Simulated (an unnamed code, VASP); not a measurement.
# Cross-check of Mo between VASP and the unnamed code, part 2 of 3

Wanted: the spread between two codes on one cell, functional and k mesh. The cell is taken from a series of runs on this material, whose earlier steps may have relaxed, scaled, displaced or heated it; both programs get it as it stands.

VASP 6.6.1 and the unnamed code.

So far: Starting point; VASP: elastic constants, LDA, pair 1.

## Step 3: unnamed code: elastic constants, LDA, pair 1

Level of this step: the unnamed code beside VASP: Kohn-Sham DFT, plane waves, LDA (unnamed code).

The unnamed code runs on its default PAW (the set named soft_2) files.

The same cell, functional (in two slightly different forms), mesh and smearing now go to the unnamed code, which takes its cutoff from its data sets.

input.yaml reads:

```yaml
crystal:
  lattice:
    - [-1.5741729436, 1.5741729436, 1.5741729436]
    - [1.5741729436, -1.5741729436, 1.5741729436]
    - [1.5741729436, 1.5741729436, -1.5741729436]
  atoms:
    - { symbol: Mo, position: [0.0, 0.0, 0.0] }
kpoints:
  mp_grid: { grid: [2, 2, 2] }
hamiltonian:
  xc: lda
scf:
  occupations: { method: gaussian, width: 0.1 }
output:
  forces: true
  stress: true
  eigenvalues: true
elastic:
  mode: relaxed_ion
  stencil: two_point
```

Run with:

```
$ dft run input.yaml --threads 4 --pin off --max-ram 8192MiB --backend cpu --events-out ev --progress --plain --runs-dir out
```

Numbers of over 12 decimals in the logs are rounded to 6 here.

Output:

```text
Engine: dft, aarch64-unknown-linux-gnu
Pseudopotentials: kind: paw
Pseudopotential: Mo, paw, valence charge 14, recommended cutoff 420 eV (normal), Mo.paw
Functional definition: SPW92
  exchange = slater_x
  correlation = pw_c
Crystal: 1 atoms, lattice volume = 15.603 Å³
Basis set: ecut = 420 eV, 321 PW (Γ)
Bands: 11, of which v1, the nominal top of the filled ones, is band 7 counted from 1 (6 counted from 0)
Symmetry: 48 space group operations
Space group: Im-3m (ITA 229), of the structure as read, at distance tolerance 2.5e-5 Å
k-points: 3 of 8
Non-local potential: Mo, projectors of the file, l = 0: 3, l = 1: 2, l = 2: 2, l = 3: 1
PAW form: soft (Blöchl's): semilocal exchange-correlation on the pseudo side does not see the compensation charge
PAW frozen core: Mo, regenerated for the run's functional, and the local potential with it (the file was generated under x = pbe(κ = 0.804, μ = 0.219515), c = pbe(β = 0.066725))
PAW one-centre angular grid: Mo, 590 points (default); XC on 64 Gauss nodes
Initial density: superposition of atomic densities (neutral atoms: chi_scale 0, normalization atom), corrected by the library's trained network
Initial wavefunctions: pseudopotential atomic-orbital guess
Functional: x = slater, c = lda
SCF iter   1: F=—  HF=-4841.581199 eV  |F-HF|=—  |Δ(HF+E_count)|=         —  Δρ=1.69e-2  dr2=3.08e-2  ethr=1.77e-3  ⟨swp⟩=4.7  Hψ=186  notcnv=0
preconditioner: auto → none  [metal: Δε(μ)=0.015 eV  Ē_g=8.495 eV  σ=0.100 eV  W_gap=0.09  n_scr=0 (ndim 8)  ℏωp=23.0 eV  f_vac=0.000  D(μ)=19.01/eV (n_scr^D=886)]
SCF iter   2: F=—  HF=-4841.580900 eV  |F-HF|=—  |Δ(HF+E_count)|=   2.98e-4  Δρ=8.70e-3  dr2=1.02e-2  ethr=2.20e-4  ⟨swp⟩=1.0  Hψ=57  notcnv=0
SCF iter   3: F=—  HF=-4841.580250 eV  |F-HF|=—  |Δ(HF+E_count)|=   6.51e-4  Δρ=1.71e-3  dr2=1.05e-4  ethr=7.29e-5  ⟨swp⟩=1.0  Hψ=32  notcnv=0
SCF iter   4: F=—  HF=-4841.580237 eV  |F-HF|=—  |Δ(HF+E_count)|=   1.28e-5  Δρ=6.38e-4  dr2=6.36e-5  ethr=7.50e-7  ⟨swp⟩=1.0  Hψ=32  notcnv=0
SCF iter   5: F=—  HF=-4841.580233 eV  |F-HF|=—  |Δ(HF+E_count)|=   3.77e-6  Δρ=1.37e-4  dr2=3.19e-6  ethr=4.55e-7  ⟨swp⟩=1.0  Hψ=32  notcnv=0
SCF iter   6: F=—  HF=-4841.580228 eV  |F-HF|=—  |Δ(HF+E_count)|=   4.80e-6  Δρ=7.84e-6  dr2=6.48e-9  ethr=2.28e-8  ⟨swp⟩=1.0  Hψ=32  notcnv=0
SCF iter   7: F=—  HF=-4841.580229 eV  |F-HF|=—  |Δ(HF+E_count)|=   6.46e-7  Δρ=9.69e-7  dr2=2.48e-11  ethr=4.63e-11  ⟨swp⟩=2.3  Hψ=49  notcnv=0
SCF iter   8: F=—  HF=-4841.580229 eV  |F-HF|=—  |Δ(HF+E_count)|=  7.28e-12  Δρ=3.53e-7  dr2=1.46e-11  ethr=1.77e-13 (applied; sched 1.00e-12)  ⟨swp⟩=2.0  Hψ=51  notcnv=0
SCF iter   9: F=—  HF=-4841.580229 eV  |F-HF|=—  |Δ(HF+E_count)|=  3.64e-12  Δρ=4.68e-8  dr2=3.35e-13  ethr=1.05e-13 (applied; sched 1.00e-12)  ⟨swp⟩=1.0  Hψ=32  notcnv=0
SCF iter  10: F=-4841.580229 eV  HF=-4841.580229 eV  |F-HF|=9.09e-13  |Δ(HF+E_count)|=  9.09e-13  Δρ=3.23e-9  dr2=1.73e-15  ethr=1.00e-12  ⟨swp⟩=4.0  Hψ=107  notcnv=0
SCF 1 converged in 10 iterations: F = -4841.580229 eV  dr2 = 1.73e-15
  greatest PAW one-centre occupation: 0.999 electrons in one spin orbital (limit 2), on the Mo atom at site 0 (counted from 0), in its partial waves of l = 0
Crystal: 1 atoms, lattice volume = 15.572 Å³
Symmetry: 16 space group operations
k-points: 4 of 8
Initial density: handed on by an earlier stage of this run
Initial wavefunctions: those handed on with the density
[...]
preconditioner: auto → none  [metal: Δε(μ)=0.012 eV  Ē_g=8.011 eV  σ=0.100 eV  W_gap=0.07  n_scr=0 (ndim 8)  ℏωp=23.0 eV  f_vac=0.000  D(μ)=18.19/eV (n_scr^D=790)]
[...]
SCF 2 converged in 9 iterations: F = -4841.581223 eV  dr2 = 1.50e-14
Crystal: 1 atoms, lattice volume = 15.635 Å³
[...]
preconditioner: auto → none  [metal: Δε(μ)=0.013 eV  Ē_g=8.104 eV  σ=0.100 eV  W_gap=0.07  n_scr=0 (ndim 8)  ℏωp=23.0 eV  f_vac=0.000  D(μ)=18.23/eV (n_scr^D=790)]
[...]
SCF 3 converged in 9 iterations: F = -4841.581230 eV  dr2 = 7.11e-16
Symmetry: 8 space group operations
k-points: 5 of 8
[...]
preconditioner: auto → none  [metal: Δε(μ)=0.010 eV  Ē_g=7.993 eV  σ=0.100 eV  W_gap=0.06  n_scr=0 (ndim 8)  ℏωp=23.0 eV  f_vac=0.000  D(μ)=18.24/eV (n_scr^D=790)]
[...]
SCF iter   9: F=-4841.580519 eV  HF=-4841.580519 eV  |F-HF|=0.00e0  |Δ(HF+E_count)|=  9.09e-13  Δρ=2.56e-8  dr2=7.57e-14  ethr=1.00e-12  ⟨swp⟩=4.0  Hψ=184  notcnv=0
SCF 4 converged in 9 iterations: F = -4841.580519 eV  dr2 = 7.57e-14
iter 1 solved again at ethr=4.63e-9 eV; its pass at ethr=3.10e-3 eV (dr2=6.48e-7 eV) is discarded
SCF iter   1: F=—  HF=-4841.580519 eV  |F-HF|=—  |Δ(HF+E_count)|=         —  Δρ=6.82e-5  dr2=6.69e-7  ethr=4.63e-9  ⟨swp⟩=1.2  Hψ=338  notcnv=0
preconditioner: auto → none  [metal: Δε(μ)=0.007 eV  Ē_g=7.993 eV  σ=0.100 eV  W_gap=0.04  n_scr=0 (ndim 8)  ℏωp=23.0 eV  f_vac=0.000  D(μ)=18.29/eV (n_scr^D=790)]
SCF iter   2: F=—  HF=-4841.580519 eV  |F-HF|=—  |Δ(HF+E_count)|=   3.97e-8  Δρ=4.53e-5  dr2=1.95e-7  ethr=4.63e-9  ⟨swp⟩=1.0  Hψ=54  notcnv=0
SCF iter   3: F=—  HF=-4841.580519 eV  |F-HF|=—  |Δ(HF+E_count)|=   1.41e-8  Δρ=2.51e-5  dr2=7.68e-8  ethr=1.40e-9  ⟨swp⟩=1.0  Hψ=54  notcnv=0
SCF iter   4: F=—  HF=-4841.580519 eV  |F-HF|=—  |Δ(HF+E_count)|=   1.07e-8  Δρ=8.49e-6  dr2=3.22e-9  ethr=5.48e-10  ⟨swp⟩=1.0  Hψ=54  notcnv=0
SCF iter   5: F=—  HF=-4841.580519 eV  |F-HF|=—  |Δ(HF+E_count)|=  9.31e-10  Δρ=6.69e-7  dr2=5.23e-11  ethr=2.30e-11  ⟨swp⟩=2.6  Hψ=87  notcnv=0
SCF iter   6: F=—  HF=-4841.580519 eV  |F-HF|=—  |Δ(HF+E_count)|=  5.46e-12  Δρ=2.62e-7  dr2=8.09e-12  ethr=3.74e-13 (applied; sched 1.00e-12)  ⟨swp⟩=1.0  Hψ=54  notcnv=0
SCF iter   7: F=—  HF=-4841.580519 eV  |F-HF|=—  |Δ(HF+E_count)|=  2.73e-12  Δρ=1.11e-7  dr2=1.37e-12  ethr=5.78e-14 (applied; sched 1.00e-12)  ⟨swp⟩=1.0  Hψ=54  notcnv=0  defer=1
SCF iter   8: F=-4841.580519 eV  HF=-4841.580519 eV  |F-HF|=1.82e-12  |Δ(HF+E_count)|=  1.82e-12  Δρ=1.14e-8  dr2=7.98e-15  ethr=1.00e-12  ⟨swp⟩=3.0  Hψ=200  notcnv=0
SCF 5 converged in 8 iterations: F = -4841.580519 eV  dr2 = 7.98e-15
SCF converged after 10 iterations
Free energy (F): -4841.580229 eV
Harris-Foulkes:  -4841.580229 eV  (|F-HF|=9.09e-13)
Internal energy: -4841.488584 eV  (E = F + TS)
E sigma→0 (E₀):  -4841.534407 eV
Entropy (-TS):   -0.091644 eV (-91.644 meV/atom)
Fermi energy:    22.535478 eV
--- Per-component energies (eV) ---
  E_band       = -55.364378
  E_kinetic    = 442.989065
  E_local      = -789.228595  (includes V_loc(G=0)·N_el)
  E_nonlocal   = 147.734299
  E_hartree    = 259.643779
  E_xc         = -182.515642
  E_vxc        = -228.783378  (∫ρ·V_xc dr)
  E_paw        = -3089.391324  (= ΣΔE_a)
  E_vpaw       = -147.363356  (= ΣTr[D̂ρ^β])
  E_aug_tail   = 0.000028  (compensation charges beyond the density's cutoff)
  E_ewald      = -1631.193010
  E_core_change = 0.472816  (= ΣΔE_core)
  E_smearing   = -0.091644  (= −TS)
  E_closure    = 0.000000  (closes the sum)
  Σ components = -4841.580229   (vs F -4841.580229, Δ=0.00e0)
--- Forces (eV/Å), atoms counted from 1 ---
  atom   1  Mo    -0.00000000     0.00000000    -0.00000000
  max |Σ_I F_I| component: 5.39e-28 eV/Å
--- Stress (GPa, compression-positive) ---
        0.000495      -0.000000      -0.000000
       -0.000000       0.000495      -0.000000
        0.000000      -0.000000       0.000495
  P = ⅓ Tr σ = 0.0005 GPa (0.005 kbar)
--- Band table (eV) ---
  k-point 0: bands = [... 3 lower, -13.5068, 13.6105, 19.5384, 19.5384, 19.5384, 22.5324, 22.5324, 35.5943]
  k-point 1: bands = [... 3 lower, -13.5192, 15.5426, 17.4910, 22.5266, 22.5772, 23.2030, 25.7199, 32.5158]
  k-point 2: bands = [... 3 lower, -14.4882, 15.4157, 15.4157, 24.9451, 24.9451, 24.9451, 29.9135, 29.9135]
--- Elastic constants: 2 strain directions × 2 members + reference (group order 48) ---
  dense FFT box of the reference and of every strained cell: 20×20×20
  strains applied: 11, 23; error gains: componentwise 1.00 (the most a stress slope's error grows in a printed constant), spectral 1.73 (1 for all six strains in a standard setting)
  C = ∂σ_k/∂η_j (tension-positive GPa; Voigt order 11 22 33 23 13 12):
     -5110.678   2910.107   2910.107      0.000     -0.000     -0.000
      2910.107  -5110.678   2910.107      0.000      0.000      0.000
      2910.107   2910.107  -5110.678     -0.000      0.000      0.000
         0.000     -0.000      0.000  -1486.214      0.000     -0.000
         0.000     -0.000      0.000     -0.000  -1486.214      0.000
         0.000     -0.000      0.000     -0.000     -0.000  -1486.214
  reference stress σ⁰ (GPa):     -0.000     -0.000     -0.000      0.000      0.000      0.000
  C* (energy form; C + prestress term) asymmetry max|C*_kj − C*_jk| = 1.364e-12 GPa — a small one proves nothing (zero by symmetry where the batch's group is 432, −43m or m−3m); a large one is finite-difference/SCF noise where every solve meets its electron count
  moduli (Voigt/Reuss/Hill, GPa): K = 236.51/236.51/236.51   G = -2495.89/-1986.29/-2241.09   E = 3114.75   ν = -1.695
  mechanically stable: NO (min eigenvalue of sym C = -8020.79 GPa)
  strain η (Voigt 11):  stress-route row diagonal C_11 = -5110.68 GPa, energy-path curvature d²(F+E_count+ΔE)/dδ²/Ω₀ = -5122.24 GPa
         δ    σ_11 (GPa)             F (eV)   n_scf  n_hpsi   n_pw
    -2.000e-3      10.1391       -4841.5812232       9     797    321   relax 0 steps, max|allowed force component| 0.00e0 eV/Å
     2.000e-3     -10.3036       -4841.5812295       9     762    321   relax 0 steps, max|allowed force component| 0.00e0 eV/Å
  strain η (Voigt 23):  stress-route row diagonal C_44 = -1486.21 GPa, energy-path curvature d²(F+E_count+ΔE)/dδ²/Ω₀ = -1489.12 GPa
         δ    σ_23 (GPa)             F (eV)   n_scf  n_hpsi   n_pw
    -2.000e-3       2.9724       -4841.5805188       9    1017    321   relax 0 steps, max|allowed force component| 0.00e0 eV/Å
     2.000e-3      -2.9724       -4841.5805188       8     955    321   relax 0 steps, max|allowed force component| 0.00e0 eV/Å
```

The job ended after 0.63 s (4 threads of Arm Neoverse V2, shared host; peak memory 0.24 GiB).

In the SCF lines HF is the Harris–Foulkes energy and dr2 the Hartree energy of the density residual, in eV; the loop may stop once dr2 is under the threshold and the program's other checks hold. Hψ counts applications of the Hamiltonian.

## Step 4: Differences

Known differences besides the potentials themselves: the two LDA forms differ slightly; the cutoff is 420 eV in the unnamed code and 500 eV in VASP; VASP's log shows a relativistic correction to its local exchange, the unnamed code's none; VASP takes each elastic constant from one size of strain, the unnamed code from those that its log lists. Total energies have different zeros and are not compared.

Compared:

```csv
quantity,unnamed code,VASP,difference
C11 (GPa),-5110.7,-3999.4,+27.79 %
C22 (GPa),-5110.7,-3999.4,+27.79 %
C33 (GPa),-5110.7,-3999.4,+27.79 %
C12 (GPa),2910.1,2346.8,+24.00 %
C13 (GPa),2910.1,2346.8,+24.00 %
C23 (GPa),2910.1,2346.8,+24.00 %
C44 (GPa),-1486.2,-1202.6,+23.59 %
C55 (GPa),-1486.2,-1202.6,+23.59 %
C66 (GPa),-1486.2,-1202.6,+23.59 %
```

## Step 5: VASP: elastic constants, LDA, pair 2

Elastic constants are differences of stresses under small strains, so they test the stress and the mesh. The cell compared in this pair holds 15.00 Å³, against 15.60 Å³ for the pair before.

INCAR reads:

```
SYSTEM = Mo
PREC = Accurate
ENCUT = 500
EDIFF = 1E-08
NELM = 120
ISMEAR = 0
SIGMA = 0.1
LREAL = .FALSE.
ALGO = Normal
GGA = CA
NBANDS = 13
LASPH = .TRUE.
LORBIT = 11
LWAVE = .FALSE.
LCHARG = .FALSE.
ISIF = 3
IBRION = 6
NFREE = 2
POTIM = 0.015
NSW = 1
GGA_COMPAT = .FALSE.
KPAR = 2
```

POSCAR reads:

```
Mo
1.0
   -1.5536983964      1.5536983964      1.5536983964
    1.5536983964     -1.5536983964      1.5536983964
    1.5536983964      1.5536983964     -1.5536983964
Mo
1
Direct
    0.0000000000      0.0000000000      0.0000000000
```

KPOINTS reads:

```
Automatic mesh
0
Gamma
16 16 16
0 0 0
```

PAW data sets: Mo_sv (LDA family, release 64).

Run with:

```
$ mpirun -np 2 vasp_std
```

Output:

```text
[... set-up lines as in an earlier step ...]
 entering main loop
       N       E                     dE             d eps       ncg     rms          rms(c)
DAV:   1     0.935142516632E+02    0.93514E+02   -0.77464E+03  3794   0.108E+03
DAV:   2    -0.116826938013E+02   -0.10520E+03   -0.10134E+03  4225   0.316E+02
DAV:   3    -0.128414956471E+02   -0.11588E+01   -0.11556E+01  4175   0.342E+01
DAV:   4    -0.128442911246E+02   -0.27955E-02   -0.27954E-02  4210   0.198E+00
[...]
DAV:  10    -0.121363560933E+02   -0.11078E-04   -0.77211E-06  3960   0.324E-02    0.388E-03
DAV:  11    -0.121363561274E+02   -0.34140E-07   -0.80678E-08  4330   0.350E-03    0.659E-04
DAV:  12    -0.121363561220E+02    0.54436E-08   -0.15910E-09  2380   0.518E-04
   1 F= -.12136356E+02 E0= -.12135222E+02  d E =-.226907E-02
[... from here on, the cycles between the ionic steps are left out ...]
   2 F= -.12133864E+02 E0= -.12132694E+02  d E =-.234051E-02
   3 F= -.12127376E+02 E0= -.12126132E+02  d E =-.248789E-02
   7 F= -.12127376E+02 E0= -.12126132E+02  d E =-.248789E-02
   8 F= -.12135206E+02 E0= -.12134057E+02  d E =-.229832E-02
   9 F= -.12135206E+02 E0= -.12134057E+02  d E =-.229831E-02
  10 F= -.12135206E+02 E0= -.12134057E+02  d E =-.229832E-02
  11 F= -.12135206E+02 E0= -.12134057E+02  d E =-.229831E-02
  12 F= -.12135206E+02 E0= -.12134057E+02  d E =-.229832E-02
  13 F= -.12135206E+02 E0= -.12134057E+02  d E =-.229831E-02
  14 F= -.12136357E+02 E0= -.12135223E+02  d E =-.226907E-02
  15 F= -.12136357E+02 E0= -.12135223E+02  d E =-.226907E-02
 Finite differences progress:
  Degree of freedom:   7/  7
  Displacement:        2/  2
  Total:              14/ 14
```

OUTCAR, selected parts (step 5):

```text
  Total        0.2048646      0.2048646      0.2048646      0.0000000      0.0000000     -0.0000000
  in kB       21.8784930     21.8784930     21.8784930      0.0000000      0.0000000     -0.0000000
  external PRESSURE =      21.8784930 kB  Pullay stress =       0.0000000 kB

 POSITION                                       TOTAL-FORCE (eV/Angst)
 -----------------------------------------------------------------------------------
     -0.01500      0.00000      0.00000        -0.000000     -0.000000      0.000000
 -----------------------------------------------------------------------------------
    total drift:                                0.000006      0.000000      0.000000

  FREE ENERGIE OF THE ION-ELECTRON SYSTEM (eV)
  ---------------------------------------------------
  free  energy   TOTEN  =       -12.1363571298 eV

  energy  without entropy=      -12.1340880582  energy(sigma->0) =      -12.13522259

[... 3 further parts left out ...]
[key lines of the parts left out:]
E-fermi :  13.1635
```

Levels, forces or a CONTCAR printed for this step are those of its last displaced cell, not of the structure at rest.

## Step 6: unnamed code: elastic constants, LDA, pair 2

The same cell, functional (in two slightly different forms), mesh and smearing now go to the unnamed code.

The cell is taken from a series of runs on this material, whose earlier steps may have relaxed, scaled, displaced or heated it; both programs get it as it stands.

input.yaml, the sections that differ from step 3:

```yaml
crystal:
  lattice:
    - [-1.5536983964, 1.5536983964, 1.5536983964]
    - [1.5536983964, -1.5536983964, 1.5536983964]
    - [1.5536983964, 1.5536983964, -1.5536983964]
  atoms:
    - { symbol: Mo, position: [0.0, 0.0, 0.0] }
kpoints:
  mp_grid: { grid: [16, 16, 16] }
basis:
  ecutwfc: 120.0
# hamiltonian, scf, output, elastic: as in step 3
```

Run with:

```
$ dft run input.yaml --threads 4 --pin off --max-ram 8192MiB --backend cpu --events-out ev --progress --plain --runs-dir out
```

Output:

```text
Warning: basis.ecutwfc = 120 eV is below the records' recommended 420 eV, and the density's cutoff is lower with it unless basis.ecutrho_ratio is high enough to keep the records' density cutoff: compare with a run at a higher cutoff
[...]
Crystal: 1 atoms, lattice volume = 15.002 Å³
Basis set: ecut = 120 eV, 43 PW (Γ)
[...]
2.000e-3       1.6563       -4798.8874882       6   52206     50   relax 0 steps, max|allowed force component| 0.00e0 eV/Å
[...]
δ    σ_23 (GPa)             F (eV)   n_scf  n_hpsi   n_pw
    -2.000e-3      -1.7881       -4798.8603259       6   97099     50   relax 0 steps, max|allowed force component| 0.00e0 eV/Å
     2.000e-3       1.7829       -4798.8603270       6   96899     50   relax 0 steps, max|allowed force component| 0.00e0 eV/Å
[key lines of the parts left out:]
SCF converged after 8 iterations
Free energy (F): -4798.916484 eV
Fermi energy:    23.636171 eV
P = ⅓ Tr σ = -0.0215 GPa (-0.215 kbar)
```

Run time: 2.1 s. Hardware: 4 threads of Arm Neoverse V2, shared host; peak memory 0.28 GiB.

## Step 7: Comparison

What differs besides the data sets and the points named for the pairs above, as far as they apply: the cutoff is 120 eV in the unnamed code and 500 eV in VASP; the unnamed code's log warns that its cutoff lies below the recommended one. Total energies have different zeros and are not compared.

Both answers:

```csv
quantity,unnamed code,VASP,difference
C11 (GPa),844.4,540.8,+56.16 %
C22 (GPa),844.4,540.8,+56.16 %
C33 (GPa),844.4,540.8,+56.16 %
C12 (GPa),1037.2,176.5,+487.67 %
C13 (GPa),1037.2,176.5,+487.67 %
C23 (GPa),1037.2,176.5,+487.67 %
C44 (GPa),892.7,110.7,+706.67 %
C55 (GPa),892.7,110.7,+706.67 %
C66 (GPa),892.7,110.7,+706.67 %
```

## Rerun: too coarse a k mesh for elastic constants

The run discussed here is from an earlier part, so its input isn't shown above.

The elastic constants of VASP's elastic run of Mo at LDA with a volume of 15.60 Å³ an atom come from a 2×2×2 mesh. They are small differences of stresses, which magnify any error of sampling. Where there is no gap, a strain also moves states across the Fermi level, and with few k points each crossing weighs heavily, so the shear constants above all can be far off. VASP doesn't warn of that. The tensor has a negative eigenvalue, which would make the crystal mechanically unstable.

Below, "first run" is VASP's elastic run of Mo at LDA with a volume of 15.60 Å³ an atom. The reruns have denser meshes. The cell needs mending first: a single point on a 22×22×22 mesh shows a stress of up to 8.6 GPa on it. It is relaxed there (ISIF = 3; 2 runs), which takes its volume from 15.60 to 15.12 Å³ an atom, and the series runs on that cell. The relaxation frees the cell's shape and the atoms too, within their symmetry. So the new constants are those of the relaxed structure (space group No. 229), which lies 0.013 eV an atom below the first run's on that mesh, and needn't be the material's lowest. Changes from the first run's INCAR to the rerun's:

```diff
-KPAR = 2
+KPAR = 4
```

The rerun's KPOINTS:

```
Automatic mesh
0
Gamma
30 30 30
0 0 0
```

KPAR sets how the ranks divide the work, and VASP may round the number of bands up to suit it. The runs side by side:

| run | k mesh | volume (Å³/atom) | C11 (GPa) | C12 (GPa) | C44 (GPa) |
| --- | --- | --- | --- | --- | --- |
| first run | 2×2×2 | 15.60 | -3999.4 | 2346.8 | -1202.6 |
| the same again | 2×2×2 | 15.60 | -3999.4 | 2346.8 | -1202.6 |
| test | 16×16×16 | 15.12 | 530.0 | 171.4 | 109.1 |
| test | 20×20×20 | 15.12 | 506.3 | 184.6 | 104.4 |
| test | 24×24×24 | 15.12 | 511.8 | 183.2 | 106.4 |
| rerun | 30×30×30 | 15.12 | 521.0 | 177.7 | 107.2 |

The last three rows agree within 14.8 GPa, though the series still drifts, so more may remain. The first run was on 2 MPI ranks of Intel Xeon Platinum 8488C (Sapphire Rapids), shared host. The later ones used another build of VASP 6.6.1, on AMD EPYC (Zen 3 and Zen 4) in virtual machines on shared hosts.

C11 goes from -3999.4 to 521.0 GPa, C12 goes from 2346.8 to 177.7 GPa and C44 goes from -1202.6 to 107.2 GPa. The rerun's tensor is that of a stable crystal, so the instability came from the set-up. The first constants and cell are no properties of Mo. The unnamed code's run of that pair had the same setting and wasn't repeated, so the pair only shows how the two programs differ on such a set-up. The constants that this study has on 16×16×16 are from a coarser mesh than the series needed too, and shouldn't be taken as converged.

[end of part 2 of 3]

[Lines on the potential files, build, host, timing and source positions are cut from VASP's logs without a mark.]

[Logs are printed without paths, hosts, clocks, repeated set-up lines and the standing remarks that a program may print on its own settings, such as how far it seeks lower states.]

[Hosts, paths, dates, database ids (printed as entryN), source tags and the programs' standing remarks are cut or masked in the printed files.]

[VASP runs that did not converge can be left out without a line of their own.]
